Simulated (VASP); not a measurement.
# BN (Qingsongite): GW quasiparticle gap, part 7 of 8

Wanted: how far GW moves the Kohn-Sham levels of BN (Qingsongite). The cell is of the zinc-blende type, one of the forms listed for this formula. The start is a cell from a database of measured crystal structures.

VASP 6.6.1, plane waves and PAW; the level of theory is named at each step.

So far, quasiparticle gap on the mesh (eV): step 3 (evGW0, evGW0 on PBE) 6.29; step 4 (evGW, evGW on PBE) 6.66; step 5 (QPGW0, QPGW0 on PBE) 6.60. Also gap on the k-mesh (eV): step 2 (empty bands, functional PBE) 4.46.

### 6. Orbitals for another starting point

This step: PBE; plane waves and PAW (N_GW, B_GW) (VASP 6.6.1).

A hybrid converges faster from good orbitals, so a cheap PBE run writes WAVECAR first.

The input, INCAR:

```
SYSTEM = BN
PREC = Accurate
ENCUT = 450
EDIFF = 1E-05
NELM = 100
ISMEAR = 0
SIGMA = 0.01
LREAL = .FALSE.
ALGO = Normal
GGA = PE
NBANDS = 10
LORBIT = 11
LWAVE = .TRUE.
LCHARG = .FALSE.
KPAR = 8
```

The input, POSCAR:

```
BN
1.0
    0.0000000000      1.8075000000      1.8075000000
    1.8075000000      0.0000000000      1.8075000000
    1.8075000000      1.8075000000      0.0000000000
N B
1 1
Direct
    0.7500000000      0.7500000000      0.7500000000
    0.0000000000      0.0000000000      0.0000000000
```

The input, KPOINTS:

```
Automatic mesh
0
Gamma
6 6 6
0 0 0
```

The projector-augmented-wave data sets are N_GW and B_GW (PBE family, release 64).

The run is started by

```console
> mpirun -np 8 vasp_std
```

Log:

```text
[banner, memory and clock lines left out]
running    8 mpi-ranks, on    1 nodes
 distrk:  each k-point on    1 cores,    8 groups
 distr:  one band on    1 cores,    1 groups

 POSCAR found type information on POSCAR N B
 POSCAR found :  2 types and       2 ions
 [... a notice as in an earlier step ...]

 LDA part: xc-table for (Slater+PW92), standard interpolation
 POSCAR, INCAR and KPOINTS ok, starting setup
 FFT: planning ... GRIDC
 FFT: planning ... GRID_SOFT
 FFT: planning ... GRID
 WAVECAR not read
 entering main loop
       N       E                     dE             d eps       ncg     rms          rms(c)
DAV:   1     0.250081000643E+02    0.25008E+02   -0.50098E+03   320   0.795E+02
DAV:   2    -0.174886346214E+02   -0.42497E+02   -0.40792E+02   366   0.241E+02
DAV:   3    -0.183785720463E+02   -0.88994E+00   -0.88866E+00   398   0.302E+01
DAV:   4    -0.183816920660E+02   -0.31200E-02   -0.31196E-02   370   0.182E+00
DAV:   5    -0.183817132351E+02   -0.21169E-04   -0.21169E-04   396   0.149E-01    0.605E+00
DAV:   6    -0.175349198663E+02    0.84679E+00   -0.28633E+00   434   0.142E+01    0.229E+00
DAV:   7    -0.174572336591E+02    0.77686E-01   -0.87000E-02   450   0.308E+00    0.118E+00
DAV:   8    -0.174430792991E+02    0.14154E-01   -0.38444E-02   460   0.197E+00    0.142E-01
DAV:   9    -0.174434977751E+02   -0.41848E-03   -0.10571E-03   352   0.312E-01    0.384E-02
DAV:  10    -0.174434987763E+02   -0.10012E-05   -0.90310E-05   384   0.103E-01
   1 F= -.17443499E+02 E0= -.17443499E+02  d E =-.298020E-66
 writing wavefunctions
```

It took 1.2 s on 8 MPI ranks of Intel Xeon 6975P-C (Granite Rapids), shared host; peak memory 0.82 GiB; 3.8 s of CPU time.

From OUTCAR (step 6):

```text
   k-points           NKPTS =     16   k-points in BZ     NKDIM =     16   number of bands    NBANDS=     10

   NELECT =       8.0000    total number of electrons

 E-fermi :   7.5856

 k-point     1 :       0.0000    0.0000    0.0000
  band No.  band energies     occupation
      1     -12.7702      2.00000
      2       7.4657      2.00000
      3       7.4657      2.00000
      4       7.4657      2.00000
      5      16.2834      0.00000
      6      16.2834      0.00000
      7      16.2834      0.00000
      8      17.8049      0.00000
      9      32.2057      0.00000
    ...

  Total       -0.0456874     -0.0456874     -0.0456874      0.0000000      0.0000000      0.0000000
  in kB       -6.1978713     -6.1978713     -6.1978713      0.0000000      0.0000000      0.0000000
  external PRESSURE =      -6.1978713 kB  Pullay stress =       0.0000000 kB

 POSITION                                       TOTAL-FORCE (eV/Angst)
 -----------------------------------------------------------------------------------
      2.71125      2.71125      2.71125        -0.000000     -0.000000     -0.000000
      0.00000      0.00000      0.00000         0.000000      0.000000      0.000000
 -----------------------------------------------------------------------------------
    total drift:                               -0.000000     -0.000000     -0.000001

  FREE ENERGIE OF THE ION-ELECTRON SYSTEM (eV)
  ---------------------------------------------------
  free  energy   TOTEN  =       -17.4434987763 eV

  energy  without entropy=      -17.4434987763  energy(sigma->0) =      -17.44349878

[... 7 parts as in an earlier step ...]

[... 9 further parts left out ...]
```

This step gave:

* free energy (TOTEN): -17.44 eV
* Fermi energy: 7.586 eV
* pressure: -0.6198 GPa
* gap on the k-mesh: 4.457 eV

The run ends at a pressure of -0.62 GPa.

### 7. Another starting point

This step: HSE06; plane waves and PAW (N_GW, B_GW) (VASP 6.6.1).

To see how much the result owes to its start, the ground state is made again with HSE06. A small SIGMA keeps every occupation at zero or full.

The input, INCAR:

```
SYSTEM = BN
PREC = Accurate
ENCUT = 450
EDIFF = 1E-08
NELM = 100
ISMEAR = 0
SIGMA = 0.01
LREAL = .FALSE.
ALGO = Normal
LHFCALC = .TRUE.
AEXX = 0.25
GGA = PE
HFSCREEN = 0.2
LASPH = .TRUE.
NBANDS = 10
PRECFOCK = Fast
LORBIT = 11
LWAVE = .TRUE.
LCHARG = .FALSE.
KPAR = 8
```

POSCAR is that of step 6.

KPOINTS is that of step 6.

The WAVECAR or CHGCAR of an earlier step is read.

The run is started by

```console
> mpirun -np 8 vasp_std
```

Log:

```text
[banner, memory and clock lines left out]
running    8 mpi-ranks, on    1 nodes
 distrk:  each k-point on    1 cores,    8 groups
 distr:  one band on    1 cores,    1 groups

 POSCAR found type information on POSCAR N B
 POSCAR found :  2 types and       2 ions
 [... a notice as in an earlier step ...]

 LDA part: xc-table for (Slater+PW92), standard interpolation
 found WAVECAR, reading the header
 POSCAR, INCAR and KPOINTS ok, starting setup
 FFT: planning ... GRIDC
 FFT: planning ... GRID_SOFT
 FFT: planning ... GRID
 reading WAVECAR
 the WAVECAR file was read successfully
 initial charge from wavefunction
 entering main loop
       N       E                     dE             d eps       ncg     rms          rms(c)
DAV:   1    -0.203672747452E+02   -0.20367E+02   -0.30319E-01   446   0.699E+00    0.366E-01
DAV:   2    -0.203677724120E+02   -0.49767E-03   -0.13403E-03   386   0.363E-01    0.236E-01
DAV:   3    -0.203671067682E+02    0.66564E-03   -0.43036E-04   434   0.203E-01    0.138E-01
DAV:   4    -0.203669300203E+02    0.17675E-03   -0.14086E-04   480   0.129E-01    0.797E-02
DAV:   5    -0.203668796427E+02    0.50378E-04   -0.33368E-05   466   0.756E-02    0.452E-02
DAV:   6    -0.203668653830E+02    0.14260E-04   -0.87979E-06   460   0.413E-02    0.255E-02
DAV:   7    -0.203668612407E+02    0.41423E-05   -0.22913E-06   462   0.217E-02    0.145E-02
DAV:   8    -0.203668600620E+02    0.11787E-05   -0.61208E-07   480   0.110E-02    0.842E-03
DAV:   9    -0.203668597077E+02    0.35434E-06   -0.18047E-07   440   0.603E-03    0.491E-03
DAV:  10    -0.203668596286E+02    0.79061E-07   -0.53092E-08   400   0.342E-03    0.287E-03
DAV:  11    -0.203668596327E+02   -0.40843E-08   -0.15288E-08   262   0.195E-03
   1 F= -.20366860E+02 E0= -.20366860E+02  d E =-.185020E-69
 writing wavefunctions
```

The job ended after 8.8 s (8 MPI ranks; peak memory 1.6 GiB).

OUTCAR, selected parts (step 7):

```text
   k-points           NKPTS =     16   k-points in BZ     NKDIM =    216   number of bands    NBANDS=     10

   NELECT =       8.0000    total number of electrons

  exchange ACFDT corr.  =         0.00000000  see jH, gK, PRB 81, 115126

 E-fermi :   6.7106

 k-point     1 :       0.0000    0.0000    0.0000
  band No.  band energies     occupation
      1     -15.5212      2.00000
      2       6.5877      2.00000
      3       6.5877      2.00000
      4       6.5877      2.00000
      5      17.1708      0.00000
      6      17.1708      0.00000
      7      17.1708      0.00000
      8      18.7371      0.00000
      9      33.3427      0.00000
    ...

 POSITION                                       TOTAL-FORCE (eV/Angst)
 -----------------------------------------------------------------------------------
      2.71125      2.71125      2.71125        -0.000000     -0.000000     -0.000000
      0.00000      0.00000      0.00000         0.000000      0.000000      0.000000
 -----------------------------------------------------------------------------------
    total drift:                               -0.000002     -0.000001     -0.000001

  FREE ENERGIE OF THE ION-ELECTRON SYSTEM (eV)
  ---------------------------------------------------
  free  energy   TOTEN  =       -20.3668596327 eV

  energy  without entropy=      -20.3668596327  energy(sigma->0) =      -20.36685963

[... 7 parts as in an earlier step ...]

[... 9 further parts left out ...]
```

The PAW data sets were made with PBE, which is usual practice but a small mismatch for other functionals.

Numbers from this step:

```
free energy (TOTEN)            : -20.37 eV
Fermi energy                   : 6.711 eV
gap on the k-mesh              : 5.804 eV
least direct gap on the k-mesh : 10.58 eV
```

### 8. Empty bands, functional HSE06

ALGO = Exact makes the empty bands from the converged ground state in one step. LOPTICS writes the k-derivatives of the orbitals (WAVEDER), which give the long-wavelength limit of the screening.

The input, INCAR:

```
SYSTEM = BN
PREC = Accurate
ENCUT = 450
ISMEAR = 0
SIGMA = 0.01
LREAL = .FALSE.
LHFCALC = .TRUE.
AEXX = 0.25
GGA = PE
HFSCREEN = 0.2
LASPH = .TRUE.
NBANDS = 80
PRECFOCK = Fast
ALGO = Exact
NELM = 1
LWAVE = .TRUE.
LCHARG = .FALSE.
LOPTICS = .TRUE.
NEDOS = 1000
CSHIFT = 0.1
```

POSCAR is that of step 7.

KPOINTS is that of step 7.

The run starts from files that an earlier step left in the folder.

The run is started by

```console
> mpirun -np 8 vasp_std
```

Log:

```text
[banner, memory and clock lines left out]
running    8 mpi-ranks, on    1 nodes
[...]
[... a notice as in an earlier step ...]

 LDA part: xc-table for (Slater+PW92), standard interpolation
 found WAVECAR, reading the header
  number of bands has changed, file:    10 present:    80
  trying to continue reading WAVECAR, but it might fail
 POSCAR, INCAR and KPOINTS ok, starting setup
[...]
reading WAVECAR
 random initialization beyond band           10
 the WAVECAR file was read successfully
 initial charge from wavefunction
 entering main loop
       N       E                     dE             d eps       ncg     rms          rms(c)
DIA:   1    -0.203668597324E+02   -0.20367E+02    0.00000E+00     0   0.000E+00
   1 F= -.20366860E+02 E0= -.20366860E+02  d E =-.297589-152
 writing wavefunctions
 optical routines
 imaginary and real dielectric function
 recalculating local potential from charge density
 direction            1
 direction            2
 direction            3
```

Run time: 42 s. Hardware: 8 MPI ranks; peak memory 1.7 GiB.

Parts of OUTCAR (step 8):

```text
  FREE ENERGIE OF THE ION-ELECTRON SYSTEM (eV)
  ---------------------------------------------------
  free  energy   TOTEN  =       -20.3668597324 eV

  energy  without entropy=      -20.3668597324  energy(sigma->0) =      -20.36685973

[... 3 parts as in an earlier step ...]

[... 1 further part left out ...]
[key lines of the parts left out:]
E-fermi :   6.7726
```

### Going back to the frequency grid

The main run discussed here is shown in an earlier part, not in this one.

VASP gave no warning about it, but the frequency grid of the run of evGW0 on PBE for BN with 80 bands and a gap of 6.292 eV is coarse. The input set NOMEGA = 64 and nothing else about the grid, which reaches 335 eV with a spacing of 0.78 eV near 10 eV. A coarse grid also brings a wide broadening, because the default CSHIFT goes as OMEGAMAX/NOMEGA, and that shifts the quasiparticle levels.

The rerun takes more frequencies, sets the end of the grid's dense part (OMEGAMAX), and fixes CSHIFT so that grid and broadening can be tested one at a time. After a fresh ground state and empty bands, the GW step runs with these changes:

```diff
-NOMEGA = 64
+NOMEGA = 384
+MAXMEM = 1400
+OMEGAMAX = 30
+CSHIFT = 0.2
```

MAXMEM only caps each rank's memory. All runs of the test:

| run | NOMEGA | OMEGAMAX (eV) | CSHIFT (eV) | spacing near 10 eV (eV) | gap (eV) | wall time |
| --- | --- | --- | --- | --- | --- | --- |
| first run | 64 | default | default | 0.78 | 6.292 | 46 s |
| the same again | 64 | default | default | 0.78 | 6.292 | 2.4 min |
| test | 192 | 30 | 0.4 | 0.30 | 6.287 | 2.7 min |
| test | 192 | 30 | 0.2 | 0.30 | 6.276 | 2.6 min |
| rerun | 384 | 30 | 0.2 | 0.15 | 6.277 | 3.1 min |

Doubling the grid from 192 to 384 points moves the gap by 1 meV. Halving the broadening from 0.4 to 0.2 eV moves it by 11 meV. The rerun is thus converged in the frequency integration to about 0.02 eV. The first run was on 8 MPI ranks of Intel Xeon 6975P-C (Granite Rapids), shared host. The new runs used another build of VASP 6.6.1, on 8 MPI ranks of AMD EPYC (Zen 4) in a virtual machine, shared host.

Each of these GW runs was repeated in this way:

| run | first gap (eV) | rerun (eV) | change (eV) | NOMEGA | last doubling (eV) | wall time, on various hosts |
| --- | --- | --- | --- | --- | --- | --- |
| evGW0 on PBE | 6.292 | 6.277 | -0.016 | 64 → 384 | +0.001 | 46 s (8 ranks) → 3.1 min (8 ranks) |
| evGW on PBE | 6.658 | 6.653 | -0.005 | 64 → 384 | 0.000 | 48 s (8 ranks) → 2.1 min (8 ranks) |
| QPGW0 on PBE | 6.596 | 6.563 | -0.032 | 64 → 768 | +0.004 | 4.2 min (8 ranks) → 8.6 min (8 ranks) |

The gaps move by -0.032 to -0.005 eV. The reruns' values replace the first ones, but for the doubts below. Anything else that rests on VASP's first quasiparticle levels still carries the first grid's error. The reruns keep the bands, response cutoff and k mesh of the first, so they say nothing about convergence in those.

- EvGW on PBE. The last of its 4 passes still moves the gap by 0.03 eV, so it hasn't reached self-consistency.
- QPGW0 on PBE. Iterated levels are sensitive to grid and broadening: over the finer runs of its series the gap ranges from 6.54 to 6.57 eV and the direct gap from 11.66 to 11.67 eV, so the rerun's is at least that uncertain. The last of its 4 passes still moves the gap by 0.08 eV, so it hasn't reached self-consistency.

(Part 7 of 8 ends here.)

[Lines on the potential files, build, host, timing and source positions are cut from VASP's logs without a mark.]

[Logs are printed without paths, hosts, clocks, repeated set-up lines and the standing remarks that a program may print on its own settings, such as how far it seeks lower states.]

[Hosts, paths, dates, database ids (printed as entryN), source tags and the programs' standing remarks are cut or masked in the printed files.]

[Pressures printed for these runs are not shown converged in the cutoff: they can be off by several GPa and have the wrong sign.]
